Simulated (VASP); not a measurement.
# Ru (P6_3/mmc) in VASP: a series of runs

Ru is run at these levels: PBEsol; tasks: vibrations by perturbation theory.

Program: VASP 6.6.1. These are calculated values, not measurements. Logs are shortened: lines on timing, memory, paths and dates and some standing lists are left out, and cuts for length are marked.

## 1. The cell of the first run

It takes space group P6_3/mmc (No. 194, hexagonal). Conventional cell: a = 2.692 Å, b = 2.692 Å, c = 4.252 Å, α = 90.00°, β = 90.00°, γ = 120.00°. Ru (site symmetry -6m2) has 12 Ru at 2.63 to 2.69 Å within 3.5 Å.

## 2. Vibrations by perturbation theory, PBEsol

INCAR reads:

```
SYSTEM = Ru
ALGO = Normal
EDIFF = 1E-8
ENCUT = 520
GGA = PS
IBRION = 8
ISIF = 2
ISMEAR = -1
LASPH = .TRUE.
LCHARG = .FALSE.
LREAL = .FALSE.
LWAVE = .FALSE.
NELM = 60
NSW = 1
PREC = Accurate
SIGMA = 0.15
```

KPOINTS reads:

```
k-points
0
G
  18 18 10
  0 0 0
```

POSCAR reads:

```
Ru
1.0
    2.6916927101      0.0000000000      0.0000000000
   -1.3458463550      2.3310742662      0.0000000000
    0.0000000000      0.0000000000      4.2517439356
Ru
2
Direct
    0.3333333333      0.6666666667      0.2500000000
    0.6666666667      0.3333333333      0.7500000000
```

Potentials or basis: VASP PAW PBE potentials, release 64 (Ru_pv).

The run is started by

```
$ cat potpaw_PBE.64/Ru_pv/POTCAR > POTCAR
$ mpirun -np 1 vasp_std > vasp.out
```

OUTCAR:

```text
SYSTEM = Ru
   EDIFF = 1E-8
   ENCUT = 520
   GGA = PS
   IBRION = 8
   ISIF = 2
   ISMEAR = -1
   LASPH = .TRUE.
   LREAL = .FALSE.
   NELM = 60
   NSW = 1
   PREC = Accurate

 ion  position               nearest neighbor table
   1  0.333  0.667  0.250-   2 2.63   2 2.63   2 2.63   2 2.63   2 2.63   2 2.63
   2  0.667  0.333  0.750-   1 2.63   1 2.63   1 2.63   1 2.63   1 2.63   1 2.63

  LATTYP: Found a hexagonal cell.
 ALAT       =     2.6916927101
 C/A-ratio  =     1.5795799868

  Lattice vectors:

 A1 = (   2.6916927101,   0.0000000000,   0.0000000000)
 A2 = (  -1.3458463550,   2.3310742662,   0.0000000000)
 A3 = (   0.0000000000,   0.0000000000,   4.2517439356)

Analysis of symmetry for initial positions (statically):
=====================================================================
 Subroutine PRICEL returns:
 Original cell was already a primitive cell.

 Routine SETGRP: Setting up the symmetry group for a
 hexagonal supercell.

 Subroutine GETGRP returns: Found 24 space group operations
 (whereof 12 operations were pure point group operations)
 out of a pool of 24 trial point group operations.

The static configuration has the point symmetry D_3d.
 The point group associated with its full space group is D_6h.

Analysis of symmetry for dynamics (positions and initial velocities):
=====================================================================
 Subroutine PRICEL returns:
 Original cell was already a primitive cell.

 Routine SETGRP: Setting up the symmetry group for a
 hexagonal supercell.

 Subroutine GETGRP returns: Found 24 space group operations
 (whereof 12 operations were pure point group operations)
 out of a pool of 24 trial point group operations.

The dynamic configuration has the point symmetry D_3d.
 The point group associated with its full space group is D_6h.

 Subroutine INISYM returns: Found 24 space group operations
 (whereof 12 operations are pure point group operations),
 and found     1 'primitive' translations

[... 670 lines left out ...]
  volume of cell :       26.68
      direct lattice vectors                 reciprocal lattice vectors
     2.691692710  0.000000000  0.000000000     0.371513433  0.214493381  0.000000000
    -1.345846355  2.331074266  0.000000000     0.000000000  0.428986761  0.000000000
     0.000000000  0.000000000  4.251743936     0.000000000  0.000000000  0.235197607

 POSITION                                       TOTAL-FORCE (eV/Angst)
 -----------------------------------------------------------------------------------
     -0.00000      1.55405      1.06294        -0.000000      0.000000      0.000000
      1.34585      0.77702      3.18881         0.000000     -0.000000      0.000000
 -----------------------------------------------------------------------------------
    total drift:                               -0.000000      0.000000     -0.000000

  FREE ENERGIE OF THE ION-ELECTRON SYSTEM (eV)
  ---------------------------------------------------
  free  energy   TOTEN  =       -20.4013855316 eV

  energy  without entropy=      -20.2807374272  energy(sigma->0) =      -20.34106148

[... ionic steps 2 to 3 ...]

--------------------------------------- Ionic step        4  -------------------------------------------

------------------------ aborting loop because EDIFF is reached ----------------------------------------

[... ionic steps 5 to 5 ...]

--------------------------------------- Ionic step        6  -------------------------------------------

 Free energy of the ion-electron system (eV)
  ---------------------------------------------------
  ---------------------------------------------------
  free energy    TOTEN  =        -0.74274550 eV

  energy without entropy =       -0.74274550

------------------------ aborting loop because EDIFF is reached ----------------------------------------

 INTERNAL STRAIN TENSOR  FOR ION    1  DIRECTION 3   (eV/Angst):
 -----------------------------------------------------------------------------
    -0.06168 -0.00000  0.00000
    -0.00000 -0.06168  0.00000
    -0.00000  0.00000  0.13026

 INTERNAL STRAIN TENSOR FOR ION    2 for displacements in x,y,z  (eV/Angst):
          X           Y           Z          XY          YZ          ZX
  --------------------------------------------------------------------------------
  x     0.00000    -0.00000     0.00000     3.00040     0.00000     0.00000
  y     3.00040    -3.00040     0.00000    -0.00000     0.00000     0.00000
  z     0.00000    -0.00000     0.00000     0.00000     0.00000     0.00000

 SECOND DERIVATIVES (NOT SYMMETRIZED)
 ------------------------------------
               1X          1Y          1Z          2X          2Y          2Z
  1X    -7.420209   -0.000000    0.000000    7.420209    0.000000    0.000000
  1Y    -0.000000   -7.420209    0.000000    0.000000    7.420209    0.000000
  1Z     0.000000    0.000000  -12.848762    0.000000   -0.000000   12.848762
  2X     7.420209    0.000000    0.000000   -7.420209   -0.000000    0.000000
  2Y     0.000000    7.420209    0.000000   -0.000000   -7.420209    0.000000
  2Z     0.000000   -0.000000   12.848762    0.000000    0.000000  -12.848762

 Eigenvectors and eigenvalues of the dynamical matrix
 ----------------------------------------------------

   1 f  =    7.882886 THz    49.529632 2PiTHz  262.944763 cm-1    32.600981 meV
             X         Y         Z           dx          dy          dz
     -0.000000  1.554050  1.062936     0.000000    0.000000   -0.707107
      1.345846  0.777025  3.188808     0.000000    0.000000    0.707107
[... 16 lines left out ...]
   5 f  =    0.000000 THz     0.000000 2PiTHz    0.000000 cm-1     0.000000 meV
             X         Y         Z           dx          dy          dz
     -0.000000  1.554050  1.062936     0.000000   -0.000000    0.707107
      1.345846  0.777025  3.188808     0.000000    0.000000    0.707107

   6 f/i=    0.000000 THz     0.000001 2PiTHz    0.000003 cm-1     0.000000 meV
             X         Y         Z           dx          dy          dz
     -0.000000  1.554050  1.062936    -0.706975    0.013645    0.000000
      1.345846  0.777025  3.188808    -0.706975    0.013645    0.000000

--------------------------------------------------------------------------------------------------------

 ELASTIC MODULI CONTR FROM IONIC RELAXATION (kBar)
 Direction    XX          YY          ZZ          XY          YZ          ZX
 --------------------------------------------------------------------------------
 XX         -72.8625     72.8625     -0.0000     -0.0000      0.0000      0.0000
 YY          72.8625    -72.8625      0.0000     -0.0000      0.0000      0.0000
 ZZ          -0.0000      0.0000     -0.0000     -0.0000      0.0000      0.0000
 XY          -0.0000     -0.0000     -0.0000    -72.8625      0.0000      0.0000
 YZ           0.0000      0.0000      0.0000      0.0000      0.0000      0.0000
 ZX           0.0000      0.0000      0.0000      0.0000      0.0000      0.0000
 --------------------------------------------------------------------------------
```

Run time: 8.7 min. Hardware: 1 thread of Intel Xeon 6975P-C (Granite Rapids), shared host; peak memory 0.88 GiB.

What came out:

* Highest phonon frequency at Γ: 263 cm⁻¹

Phonon frequencies in cm⁻¹ (negative: imaginary):
```tsv
q point	frequencies
(0.000, 0.000, 0.000)	0 0 0 200 200 263
```

Caveat: the PAW data sets were made with another functional, which shifts forces and pressure a little.

## 3. Vibrations by perturbation theory, PBEsol (13.61 Å³/atom)

This run uses another cell than the first one, of 13.61 Å³/atom.

INCAR reads:

```
PREC = Accurate
ENCUT = 520
EDIFF = 1E-8
ISMEAR = -1
SIGMA = 0.15
LREAL = F
LASPH = T
NELM = 60
ALGO = Fast
ISIF = 2
LWAVE = F
LCHARG = F
GGA = PS
IBRION = 8
NSW = 1
```

KPOINTS reads:

```
regular mesh
0
Gamma
  18 18 10
```

POSCAR reads:

```
Ru
1.0
    2.7103328115      0.0000000000      0.0000000000
   -1.3551664058      2.3472170675      0.0000000000
    0.0000000000      0.0000000000      4.2773322269
Ru
2
Direct
    0.3333333333      0.6666666667      0.2500000000
    0.6666666667      0.3333333333      0.7500000000
```

Potentials or basis: VASP PAW PBE potentials, release 64 (Ru_pv).

The run is started by

```
$ cat potpaw_PBE.64/Ru_pv/POTCAR > POTCAR
$ mpirun -np 1 vasp_std > vasp.out
```

OUTCAR:

```text
PREC = Accurate
   ENCUT = 520
   EDIFF = 1E-8
   ISMEAR = -1
   LREAL = F
   LASPH = T
   NELM = 60
   ISIF = 2
   GGA = PS
   IBRION = 8
   NSW = 1

 ion  position               nearest neighbor table
   1  0.333  0.667  0.250-   2 2.65   2 2.65   2 2.65   2 2.65   2 2.65   2 2.65
   2  0.667  0.333  0.750-   1 2.65   1 2.65   1 2.65   1 2.65   1 2.65   1 2.65

  LATTYP: Found a hexagonal cell.
 ALAT       =     2.7103328115
 C/A-ratio  =     1.5781575638

  Lattice vectors:

 A1 = (   2.7103328115,   0.0000000000,   0.0000000000)
 A2 = (  -1.3551664058,   2.3472170675,   0.0000000000)
 A3 = (   0.0000000000,   0.0000000000,   4.2773322269)

Analysis of symmetry for initial positions (statically):
=====================================================================
 Subroutine PRICEL returns:
 Original cell was already a primitive cell.

 Routine SETGRP: Setting up the symmetry group for a
 hexagonal supercell.

 Subroutine GETGRP returns: Found 24 space group operations
 (whereof 12 operations were pure point group operations)
 out of a pool of 24 trial point group operations.

The static configuration has the point symmetry D_3d.
 The point group associated with its full space group is D_6h.

Analysis of symmetry for dynamics (positions and initial velocities):
=====================================================================
 Subroutine PRICEL returns:
 Original cell was already a primitive cell.

[... 702 lines left out ...]

[... ionic steps 2 to 3 ...]

--------------------------------------- Ionic step        4  -------------------------------------------

------------------------ aborting loop because EDIFF is reached ----------------------------------------

[... ionic steps 5 to 5 ...]

--------------------------------------- Ionic step        6  -------------------------------------------

 Free energy of the ion-electron system (eV)
  ---------------------------------------------------
  ---------------------------------------------------
  free energy    TOTEN  =        -0.74182667 eV

  energy without entropy =       -0.74182667

------------------------ aborting loop because EDIFF is reached ----------------------------------------

 INTERNAL STRAIN TENSOR  FOR ION    1  DIRECTION 3   (eV/Angst):
 -----------------------------------------------------------------------------
    -0.06065  0.00000 -0.00000
     0.00000 -0.06065  0.00000
    -0.00000  0.00000  0.12792

 INTERNAL STRAIN TENSOR FOR ION    2 for displacements in x,y,z  (eV/Angst):
          X           Y           Z          XY          YZ          ZX
  --------------------------------------------------------------------------------
  x    -0.00000     0.00000    -0.00000     2.65029     0.00000     0.00000
  y     2.65029    -2.65029    -0.00000     0.00000     0.00000     0.00000
  z    -0.00000     0.00000    -0.00000     0.00000     0.00000     0.00000

 SECOND DERIVATIVES (NOT SYMMETRIZED)
 ------------------------------------
               1X          1Y          1Z          2X          2Y          2Z
  1X    -6.998799    0.000000    0.000000    6.998799   -0.000000    0.000000
  1Y     0.000000   -6.998799    0.000000   -0.000000    6.998799    0.000000
  1Z    -0.000000    0.000000  -11.463839    0.000000   -0.000000   11.463839
  2X     6.998799   -0.000000    0.000000   -6.998799    0.000000    0.000000
  2Y    -0.000000    6.998799    0.000000    0.000000   -6.998799    0.000000
  2Z     0.000000   -0.000000   11.463839   -0.000000    0.000000  -11.463839

 Eigenvectors and eigenvalues of the dynamical matrix
 ----------------------------------------------------

   1 f  =    7.445942 THz    46.784231 2PiTHz  248.369880 cm-1    30.793927 meV
             X         Y         Z           dx          dy          dz
     -0.000000  1.564811  1.069333    -0.000000    0.000000   -0.707107
      1.355166  0.782406  3.207999     0.000000    0.000000    0.707107
[... 11 lines left out ...]
   4 f  =    0.000000 THz     0.000000 2PiTHz    0.000000 cm-1     0.000000 meV
             X         Y         Z           dx          dy          dz
     -0.000000  1.564811  1.069333    -0.557488    0.350005   -0.258270
      1.355166  0.782406  3.207999    -0.557488    0.350005   -0.258270

   5 f/i=    0.000000 THz     0.000000 2PiTHz    0.000001 cm-1     0.000000 meV
             X         Y         Z           dx          dy          dz
     -0.000000  1.564811  1.069333    -0.289364    0.015059    0.645013
      1.355166  0.782406  3.207999    -0.289364    0.015059    0.645013

   6 f/i=    0.000000 THz     0.000000 2PiTHz    0.000003 cm-1     0.000000 meV
             X         Y         Z           dx          dy          dz
     -0.000000  1.564811  1.069333    -0.324770   -0.614223   -0.131357
      1.355166  0.782406  3.207999    -0.324770   -0.614223   -0.131357

--------------------------------------------------------------------------------------------------------

 ELASTIC MODULI CONTR FROM IONIC RELAXATION (kBar)
 Direction    XX          YY          ZZ          XY          YZ          ZX
 --------------------------------------------------------------------------------
 XX         -59.0913     59.0913      0.0000      0.0000      0.0000      0.0000
 YY          59.0913    -59.0913     -0.0000      0.0000      0.0000      0.0000
 ZZ           0.0000     -0.0000     -0.0000      0.0000      0.0000      0.0000
 XY           0.0000      0.0000      0.0000    -59.0913      0.0000      0.0000
 YZ           0.0000      0.0000      0.0000      0.0000      0.0000      0.0000
 ZX           0.0000      0.0000      0.0000      0.0000      0.0000      0.0000
 --------------------------------------------------------------------------------
```

OSZICAR:

```text
N       E                     dE             d eps       ncg     rms          rms(c)
DAV:   1     0.284620234285E+03    0.28462E+03   -0.18065E+04  8000   0.173E+03
DAV:   2    -0.151577877335E+02   -0.29978E+03   -0.29387E+03  8402   0.495E+02
DAV:   3    -0.219269236094E+02   -0.67691E+01   -0.65642E+01  8564   0.793E+01
[... 68 lines left out ...]
RMM:  20    -0.741826675595E+00   -0.81621E-08   -0.25987E-07 17362   0.547E-05    0.210E-07
RMM:  21    -0.741826662527E+00    0.13068E-07   -0.10360E-07 12074   0.497E-05    0.848E-07
RMM:  22    -0.741826678092E+00   -0.15565E-07   -0.10864E-07 19924   0.475E-05    0.629E-07
RMM:  23    -0.741826663686E+00    0.14406E-07   -0.31221E-08 15419   0.448E-05    0.702E-07
RMM:  24    -0.741826667009E+00   -0.33230E-08   -0.28842E-08 10947   0.428E-05    0.496E-07
 Linear response finished
```

stdout:

```text
POSCAR found type information on POSCAR Ru
 POSCAR found :  1 types and       2 ions
 scaLAPACK will be used
 -----------------------------------------------------------------------------
|                                                                             |
|                                                                             |
|     You enforced a specific xc type in the INCAR file but a different [...] |
[... 26 lines left out ...]
 Linear response reoptimize wavefunctions to high precision
 Linear response DOF=           2
 Linear response progress:
 first order change of Fermi-energy   0.90660E-07
 force on displaced ion       1 direction 1 :  -6.999   0.000   0.000
 Linear response progress:
 first order change of Fermi-energy   0.10499E-03
 force on displaced ion       1 direction 3 :   0.000  -0.000 -11.464
 Linear response finished
```

Wall time 9.7 min (1 thread of Intel Xeon 6975P-C (Granite Rapids), shared host); peak memory 0.9 GiB.

What came out:

```
Highest phonon frequency at Γ : 248 cm⁻¹
```

Phonon frequencies in cm⁻¹ (negative: imaginary):
| q point | frequencies |
| --- | --- |
| (0.000, 0.000, 0.000) | 0 0 0 194 194 248 |

Caveat: the cell stands under pressure or tension, which shifts response properties; the PAW data sets were made with another functional, which shifts forces and pressure a little.

Follow-up:

The output of the VASP runs behind these results holds a warning:

```
Your highest band is occupied at some k-points! Unless you are
performing a calculation for an insulator or semiconductor, without
unoccupied bands, you have included TOO FEW BANDS!! Please increase
the parameter NBANDS in file INCAR to ensure that the highest band
is unoccupied at all k-points. It is always recommended to include
a few unoccupied bands to accelerate the convergence of
molecular-dynamics runs (even for insulators or semiconductors),
since the presence of unoccupied bands improves wavefunction
prediction and helps to suppress 'band-crossings'.
```

With so few bands the highest one wasn't always empty. A run without an empty band can't tell whether further states should be occupied, and if they should, its results are off.

The runs in the next table were repeated with the change shown and all else as before. The warning no longer appears.

| run | change | quantity | first run | second run |
| --- | --- | --- | --- | --- |
| Ru, PBEsol, 18×18×10 mesh, input cell of 13.61 Å³ per atom | NBANDS default → 26 | highest mode of the calculated cell (cm⁻¹) | 248 | 248 |
| Ru, PBEsol, 18×18×10 mesh, input cell of 13.34 Å³ per atom | NBANDS default → 26 | highest mode of the calculated cell (cm⁻¹) | 263 | 263 |

The values in the table hardly move, which could only be known by checking.

All runs used VASP 6.6.1, the later ones in a build with local bug fixes. The second runs took 11 min each on one core of an Intel Xeon, on a shared host.
